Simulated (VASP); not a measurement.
# PbSe (Clausthalite) in VASP: notebook

Runs on PbSe (Clausthalite). Level: LDA. Tasks: single point.

Everything below comes from runs of VASP 6.6.1. Logs are shortened: lines on timing, memory, paths and dates and some standing lists are left out, and cuts for length are marked.

**1. The cell of the first run**

The cell holds a slab with vacuum, 4 atoms: a = 4.328 Å, b = 4.328 Å, c = 9.061 Å, α = 90.00°, β = 90.00°, γ = 90.00°.

**2. Single point, LDA**

Contents of INCAR:

```
SYSTEM = PbSe
PREC = Accurate ; ENCUT = 400
EDIFF = 1E-6 ; ISMEAR = -1
SIGMA = 0.1 ; LREAL = .False.
LASPH = .True. ; NELM = 120
ALGO = Normal ; ISIF = 2
LWAVE = .False. ; LCHARG = .False.
LDIPOL = .True. ; IDIPOL = 3
DIPOL = 0.5 0.5 0.500 ; GGA = CA
NBANDS = 28 ; GGA_COMPAT = .False.
NELMDL = -8
```

Contents of KPOINTS:

```
Automatic mesh
0
Gamma
  3 3 1
  0 0 0
```

Contents of POSCAR:

```
PbSe
1.0
    4.3284130000      0.0000000000      0.0000000000
    0.0000000000      4.3284130000      0.0000000000
    0.0000000000      0.0000000000      9.0606501841
Pb Se
2 2
Direct
    0.0000000000      0.0000000000      0.3311020665
    0.5000000000      0.5000000000      0.6688979335
    0.5000000000      0.5000000000      0.3311020665
    0.0000000000      0.0000000000      0.6688979335
```

Potentials or basis: VASP PAW LDA potentials, release 64 (Pb_d, Se).

The run is started by

```sh
$ cat potpaw_LDA.64/Pb_d/POTCAR potpaw_LDA.64/Se/POTCAR > POTCAR
$ mpirun -np 1 vasp_std > vasp.out
```

OUTCAR:

```text
SYSTEM = PbSe
   PREC = Accurate
   ENCUT = 400
   EDIFF = 1E-6
   ISMEAR = -1
   LREAL = .False.
   LASPH = .True.
   NELM = 120
   ISIF = 2
   GGA = CA
   NELMDL = -8

 ion  position               nearest neighbor table
   1  0.000  0.000  0.331-   3 3.06   3 3.06   3 3.06   3 3.06   4 3.06
   2  0.500  0.500  0.669-   4 3.06   4 3.06   4 3.06   4 3.06   3 3.06
   3  0.500  0.500  0.331-   1 3.06   1 3.06   1 3.06   1 3.06   2 3.06
   4  0.000  0.000  0.669-   2 3.06   2 3.06   2 3.06   2 3.06   1 3.06

  LATTYP: Found a simple tetragonal cell.
 ALAT       =     4.3284130000
 C/A-ratio  =     2.0932961305

  Lattice vectors:

 A1 = (   4.3284130000,   0.0000000000,   0.0000000000)
 A2 = (   0.0000000000,   4.3284130000,   0.0000000000)
 A3 = (   0.0000000000,   0.0000000000,   9.0606501841)

Analysis of symmetry for initial positions (statically):
=====================================================================
 Subroutine PRICEL returns:
 Original cell was already a primitive cell.

 Routine SETGRP: Setting up the symmetry group for a
 simple tetragonal supercell.

 Subroutine GETGRP returns: Found 16 space group operations
 (whereof  8 operations were pure point group operations)
 out of a pool of 16 trial point group operations.

The static configuration has the point symmetry C_4v.
 The point group associated with its full space group is D_4h.

Analysis of symmetry for dynamics (positions and initial velocities):
=====================================================================
 Subroutine PRICEL returns:
 Original cell was already a primitive cell.

 Routine SETGRP: Setting up the symmetry group for a
 simple tetragonal supercell.

 Subroutine GETGRP returns: Found 16 space group operations
 (whereof  8 operations were pure point group operations)
 out of a pool of 16 trial point group operations.

The dynamic configuration has the point symmetry C_4v.
 The point group associated with its full space group is D_4h.

 Subroutine INISYM returns: Found 16 space group operations
 (whereof  8 operations are pure point group operations),
 and found     1 'primitive' translations

----------------------------------------------------------------------------------------

                                     Primitive cell

  volume of cell :     169.7527

  direct lattice vectors                    reciprocal lattice vectors
     4.328413000  0.000000000  0.000000000     0.231031558  0.000000000  0.000000000
     0.000000000  4.328413000  0.000000000     0.000000000  0.231031558  0.000000000
     0.000000000  0.000000000  9.060650184     0.000000000  0.000000000  0.110367356

  length of vectors
     4.328413000  4.328413000  9.060650184     0.231031558  0.231031558  0.110367356

  position of ions in fractional coordinates (direct lattice)
     0.000000000  0.000000000  0.331102067
     0.500000000  0.500000000  0.668897933
     0.500000000  0.500000000  0.331102067
     0.000000000  0.000000000  0.668897933

  ion indices of the primitive-cell ions
   primitive index   ion index
                 1           1
                 2           2
                 3           3
                 4           4

----------------------------------------------------------------------------------------

 KPOINTS: Automatic mesh

Automatic generation of k-mesh.
 Grid dimensions read from file:
 generate k-points for:    3    3    1

 Generating k-lattice:

  Cartesian coordinates                     Fractional coordinates (reciprocal lattice)
     0.077010519  0.000000000  0.000000000     0.333333333  0.000000000  0.000000000
     0.000000000  0.077010519  0.000000000     0.000000000  0.333333333  0.000000000
     0.000000000  0.000000000  0.110367356     0.000000000  0.000000000  1.000000000

  Length of vectors
     0.077010519  0.077010519  0.110367356

  Shift w.r.t. Gamma in fractional coordinates (k-lattice)
     0.000000000  0.000000000  0.000000000

 Subroutine IBZKPT returns following result:
 ===========================================

 Found      3 irreducible k-points:

 Following reciprocal coordinates:
            Coordinates               Weight
  0.000000  0.000000  0.000000      1.000000
  0.333333  0.000000  0.000000      4.000000
  0.333333  0.333333  0.000000      4.000000
   k-points           NKPTS =      3   k-points in BZ     NKDIM =      3   number of bands    NBANDS=     28
   number of dos      NEDOS =    301   number of ions     NIONS =      4
   total plane-waves  NPLWV =  47040
   dimension x,y,z NGX =    28 NGY =   28 NGZ =   60
   dimension x,y,z NGXF=    56 NGYF=   56 NGZF=  120
   ions per type =               2   2
   NGX,Y,Z   is equivalent  to a cutoff of  10.75, 10.75, 11.01 a.u.
   NGXF,Y,Z  is equivalent  to a cutoff of  21.51, 21.51, 22.02 a.u.
 SYSTEM =  PbSe
   PREC   = accura    normal or accurate (medium, high low for compatibility)
   ISTART =      0    job   : 0-new  1-cont  2-samecut
   ICHARG =      2    charge: 1-file 2-atom 10-const
   ISPIN  =      1    spin polarized calculation?
   LNONCOLLINEAR =      F non collinear calculations
   LSORBIT =      F    spin-orbit coupling
   LASPH  =      T    aspherical Exc in radial PAW
   ENCUT  =  400.0 eV  29.40 Ry    5.42 a.u.   7.06  7.06 14.78*2*pi/ulx,y,z
   NELM   =    120;   NELMIN=  2; NELMDL= -8     # of ELM steps
   EDIFF  = 0.1E-05   stopping-criterion for ELM
   LREAL  =      F    real-space projection
   EDIFFG = 0.1E-04   stopping-criterion for IOM
   NSW    =      0    number of steps for IOM
   IBRION =     -1    ionic relax: 0-MD 1-quasi-New 2-CG
   NFREE  =      0    steps in history (QN), initial steepest desc. (CG)
   ISIF   =      2    stress and relaxation
   ISYM   =      2    0-nonsym 1-usesym 2-fastsym
   POTIM  = 0.5000    time-step for ionic-motion
   TEBEG  =    0.0;   TEEND  =   0.0 temperature during run
   PSTRESS=    0.0 pullay stress
   NELECT =      40.0000    total number of electrons
   NUPDOWN=      -1.0000    fix difference up-down
   EMIN   =  10.00;   EMAX   =-10.00  energy-range for DOS
   EFERMI =   0.00;   METHOD = LEGACY
   ISMEAR =    -1;   SIGMA  =   0.10  broadening in eV -4-tet -1-fermi 0-gaus
   EFERMI_NEDOS =   21; number of points for ismear=-14 and -15
   IALGO  =     38    algorithm
   IMIX   =      4    mixing-type and parameters
     AMIX     =   0.40;   BMIX     =  1.00
     AMIX_MAG =   1.60;   BMIX_MAG =  1.00
  volume/ion in A,a.u.               =      42.44       286.39
  Fermi-wavevector in a.u.,A,eV,Ry     =   1.011166  1.910827 13.911375  1.022457
  Thomas-Fermi vector in A             =   2.144199
   LORBIT       =      0    0 simple, 1 ext, 2 COOP (PROOUT), +10 PAW based schemes
   GGA     = CA    functional components
   LHFCALC =     F    Hartree Fock is set to
   AEXX    =    0.0000 exact exchange contribution
   IVDW    =     0    specifies the selected vdW correction
   LEPSILON=     F    determine dielectric tensor
   LRPA    =     F    only Hartree local field effects (RPA)
 non-spin polarized calculation
  energy-cutoff  :      400.00
  volume of cell :      169.75
 maximum number of plane-waves:      3092
   NGX = 15   NGY = 15   NGZ = 29

 number of electron      39.9999984 magnetization

 dipolmoment           0.000000      0.000000     -0.000000 electrons x Angstroem

 Free energy of the ion-electron system (eV)
  ---------------------------------------------------
  ext. energy  EPLUGINS =         0.00000000
  ---------------------------------------------------
  free energy    TOTEN  =       -18.30573460 eV

  energy without entropy =      -18.30567532  energy(sigma->0) =      -18.30570496

 E-fermi :   2.1951     XC(G=0):  -7.6641

 val. band max:        1.1448290287   @ k =   0.3333   0.0000   0.0000
 cond. band min:       3.2797179742   @ k =   0.3333   0.0000   0.0000
 fundamental gap:      2.1348889456
 Fermi energy:         2.1950518949

 k-point     1 :       0.0000    0.0000    0.0000
  band No.  band energies     occupation
      1     -15.1169      2.00000
      2     -15.0552      2.00000
      3     -15.0182      2.00000
      4     -15.0182      2.00000
      5     -14.9955      2.00000
      6     -14.9955      2.00000
[... 20 lines left out ...]
     27       7.0772      0.00000
     28       7.0772      0.00000

 k-point     2 :       0.3333    0.0000    0.0000
  band No.  band energies     occupation
      1     -15.0805      2.00000
      2     -15.0500      2.00000
      3     -15.0208      2.00000
      4     -15.0147      2.00000
      5     -15.0095      2.00000
      6     -15.0057      2.00000
[... 20 lines left out ...]
     27       6.3744      0.00000
     28       8.0277      0.00000

 k-point     3 :       0.3333    0.3333    0.0000
  band No.  band energies     occupation
      1     -15.0759      2.00000
      2     -15.0560      2.00000
      3     -15.0285      2.00000
      4     -15.0284      2.00000
      5     -15.0136      2.00000
      6     -15.0136      2.00000
[... 20 lines left out ...]
     27       6.9787      0.00000
     28       7.1707      0.00000

------------------------ aborting loop because EDIFF is reached ----------------------------------------

 vacuum level on the upper side and lower side of the slab       (xc-potential included)        -2.400        -2.400

  FORCE on cell =-STRESS in cart. coord.  units (eV):
  Direction    XX          YY          ZZ          XY          YZ          ZX
  --------------------------------------------------------------------------------------
  -------------------------------------------------------------------------------------
  Total       -2.9318280     -2.9318280     -5.1783473      0.0000000      0.0000000      0.0000000
  in kB      -27.6714758    -27.6714758    -48.8748012      0.0000000      0.0000000      0.0000000
  external PRESSURE =     -34.7392509 kB  Pullay stress =       0.0000000 kB

 VOLUME and BASIS-vectors are now :
 -----------------------------------------------------------------------------
  energy-cutoff  :      400.00
  volume of cell :      169.75
      direct lattice vectors                 reciprocal lattice vectors
     4.328413000  0.000000000  0.000000000     0.231031558  0.000000000  0.000000000
     0.000000000  4.328413000  0.000000000     0.000000000  0.231031558  0.000000000
     0.000000000  0.000000000  9.060650184     0.000000000  0.000000000  0.110367356

 POSITION                                       TOTAL-FORCE (eV/Angst)
 -----------------------------------------------------------------------------------
      0.00000      0.00000      3.00000         0.000000     -0.000000      0.723178
      2.16421      2.16421      6.06065         0.000000      0.000000     -0.723178
      2.16421      2.16421      3.00000         0.000000      0.000000      0.483988
      0.00000      0.00000      6.06065         0.000000      0.000000     -0.483988
 -----------------------------------------------------------------------------------
    total drift:                                0.000000      0.000000     -0.000000

  FREE ENERGIE OF THE ION-ELECTRON SYSTEM (eV)
  ---------------------------------------------------
  free  energy   TOTEN  =       -18.3057345964 eV

  energy  without entropy=      -18.3056753245  energy(sigma->0) =      -18.30570496

 vacuum level on the upper side and lower side of the slab         3.849         3.849
```

It took 8.1 s on 1 thread of AMD EPYC 9R14 (Zen 4), shared host; peak memory 0.14 GiB.

What came out:

| Quantity | Value |
| --- | --- |
| Free energy | -18.3057 eV |
| Largest force | 0.723 eV/Å |
| Band gap on the k mesh | 2.13 eV, direct |

Forces in eV/Å, atoms in the order of the input:
```
Pb   0.000  0.000  0.723
Pb   0.000  0.000 -0.723
Se   0.000  0.000  0.484
Se   0.000  0.000 -0.484
```

Caveat: the k points lie up to 0.48 Å⁻¹ apart; spin-orbit coupling is left out, which moves the levels of the heavy elements.

(Continued in part 2 of 2.)

Checking the settings:

The output of one of the VASP runs behind these results (PbSe, LDA, 3×3×1 mesh) holds a warning:

```
The minimum charge density times volume of the cell along the axis
of the dipole correction is larger 1E-1, which could mean that your
workfunction is not accurate as there is no field free region in
your cell. Please consider either increasing the size of your cell
along the dipole correction (vacuum dimension) or perhaps
increasing the precision of your calculation.
```

The vacuum is too thin. The density hasn't died away where the dipole correction puts its step in the potential, so the correction isn't reliable.

The run was repeated with 8 Å more vacuum around the slab, and nothing else changed.

The warning no longer appears.

|  | first run | second run |
| --- | --- | --- |
| gap on the k mesh (eV) | 2.13 | 1.86 |
| energy per atom, σ → 0 (eV) | -4.5764 | -4.5492 |
| largest force on an atom (eV/Å) | 0.723 | 0.801 |

With the change the energy per atom rises by 0.0272 eV and the gap falls by 0.27 eV. As far as this setting goes, the second run's values are the better ones. The other settings are as before, and weren't tested. The second run is a new one, and none of those above.

Both runs used VASP 6.6.1, the later one in a build with local bug fixes that don't change this comparison. The second took 21 s on one core of an Intel Xeon Platinum 8259CL, on a shared host.
